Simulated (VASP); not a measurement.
ZnCd3Se3S:

```
Zn Cd Se S
1.0
     4.23086    0.00395   -0.00191
     0.00397    4.23052   -0.03088
    -0.00549   -0.08810   12.09646
Zn Cd Se S
1 3 3 1
Direct
  0.98345 0.00407 0.00355
  0.00997 0.00532 0.49509
  0.53872 0.49060 0.23319
  0.46025 0.49571 0.78703
  0.01555 0.51249 0.62607
  0.49733 0.01154 0.38640
  0.99177 0.48316 0.09887
  0.45872 0.00908 0.89952
```

The cell was built by a generator and needn't be a form met in nature.

| Property | Result |
| --- | --- |
| Program | VASP 6.6.1 |
| Task | relaxation of cell and atoms |
| Functional | PBE |
| Potentials or basis | VASP PAW PBE potentials, release 64 (Zn, Cd, Se, S) |
| Cutoff | 520 eV |
| k mesh | 4 × 4 × 2 |
| Occupations | gaussian, width 0.05 eV |
| Spin | no spin polarisation |

At the start: pressure 1.8 GPa; volume 27.06 Å³/atom.

Q: Where does the relaxation end?

A: Over 31 steps the energy falls by 103.5 meV/atom and the volume is 27.23 Å³/atom (+0.6 %); space group Pm (No. 6, to 0.05 Å).

Step by step:
| step | energy change (eV) | largest force (eV/Å) | pressure (GPa) | volume (Å³) |
| --- | --- | --- | --- | --- |
| 1 | 0.0000 | 2.4482 | 1.84 | 216.50 |
| 2 | -0.5434 | 0.8289 | -1.22 | 226.34 |
| 3 | -0.5629 | 0.6473 | -1.68 | 228.70 |
| 4 | -0.7146 | 0.6280 | -0.31 | 220.53 |
| 5 | -0.7385 | 0.5935 | 0.73 | 215.58 |
| 6 | -0.7902 | 0.2991 | 0.37 | 216.64 |
| 7 | -0.7919 | 0.3023 | 0.34 | 216.84 |
| 8 | -0.8097 | 0.1759 | -0.26 | 219.16 |
| 9 | -0.8104 | 0.1437 | -0.34 | 219.61 |
| 10 | -0.8159 | 0.1178 | 0.00 | 217.89 |
| 11 | -0.8160 | 0.1345 | 0.22 | 217.26 |
| 12 | -0.8161 | 0.1319 | 0.14 | 217.53 |
| 13 | -0.8191 | 0.1057 | 0.08 | 217.77 |
| 14 | -0.8211 | 0.0938 | 0.00 | 218.14 |
| 15 | -0.8233 | 0.0587 | -0.04 | 218.35 |
| 16 | -0.8235 | 0.0551 | -0.04 | 218.41 |
| 17 | -0.8233 | 0.0727 | -0.06 | 218.53 |
| 18 | -0.8235 | 0.0597 | -0.07 | 218.43 |
| 19 | -0.8247 | 0.0581 | 0.11 | 217.80 |
| 20 | -0.8248 | 0.0614 | 0.15 | 217.70 |
| 21 | -0.8258 | 0.0529 | 0.01 | 218.14 |
| 22 | -0.8260 | 0.0641 | -0.06 | 218.44 |
| 23 | -0.8269 | 0.0451 | -0.05 | 218.44 |
| 24 | -0.8272 | 0.0470 | -0.07 | 218.45 |
| 25 | -0.8274 | 0.0599 | -0.04 | 218.45 |
| 26 | -0.8274 | 0.0557 | -0.07 | 218.45 |
| 27 | -0.8274 | 0.0586 | -0.05 | 218.45 |
| 28 | -0.8274 | 0.0565 | -0.06 | 218.45 |
| 29 | -0.8274 | 0.0568 | -0.05 | 218.45 |
| 30 | -0.8278 | 0.0324 | 0.03 | 218.02 |
| 31 | -0.8278 | 0.0182 | 0.10 | 217.87 |

Final structure:
```
CELL_PARAMETERS angstrom
4.23805 -0.00023 -0.00033
-0.00013 4.26514 -0.00160
-0.00294 -0.00582 12.05292
ATOMIC_POSITIONS crystal
Zn 0.99247 0.00026 0.99456
Cd 0.99917 0.00379 0.50743
Cd 0.49733 0.50083 0.23976
Cd 0.48879 0.49990 0.77450
Se 0.99039 0.50365 0.64047
Se 0.49843 0.00201 0.37284
Se 0.99674 0.50070 0.10470
S 0.49243 0.00085 0.89547
```

The PBE cell relaxation behind this (8 atoms in its input) took 16 min (wall time) on one MPI rank of Intel Xeon Platinum 8488C (Sapphire Rapids). Launch command: `mpirun -np 1 vasp_std > vasp.out`. The host was shared, so the time is rough.

Follow-up:

The output of the VASP run above holds a warning:

```
You have a (more or less) 'small supercell' and for smaller cells
it is recommended to use the reciprocal-space projection scheme!
The real-space optimization is not efficient for small cells and it
is also less accurate ...
Therefore, set LREAL=.FALSE. in the INCAR file.
```

LREAL = Auto evaluates the projectors on a real-space grid. That approximation is meant to save time in large cells, and LREAL = .FALSE. avoids its error.

The run was repeated with this line in the INCAR, all else as before:

```
LREAL = .FALSE.
```

The warning no longer appears.

|  | first run | second run |
| --- | --- | --- |
| relaxed volume per atom (Å³) | 27.23 | 27.28 |
| relaxed length of the first cell vector (Å) | 4.238 | 4.240 |
| relaxed length of the second cell vector (Å) | 4.265 | 4.272 |
| relaxed length of the third cell vector (Å) | 12.053 | 12.046 |

Here the values hardly move, which could only be known by checking.

Both runs used VASP 6.6.1, the later one in a build with local bug fixes. The second took 20 min on one core of an Intel Xeon Platinum 8375C, on a shared host.
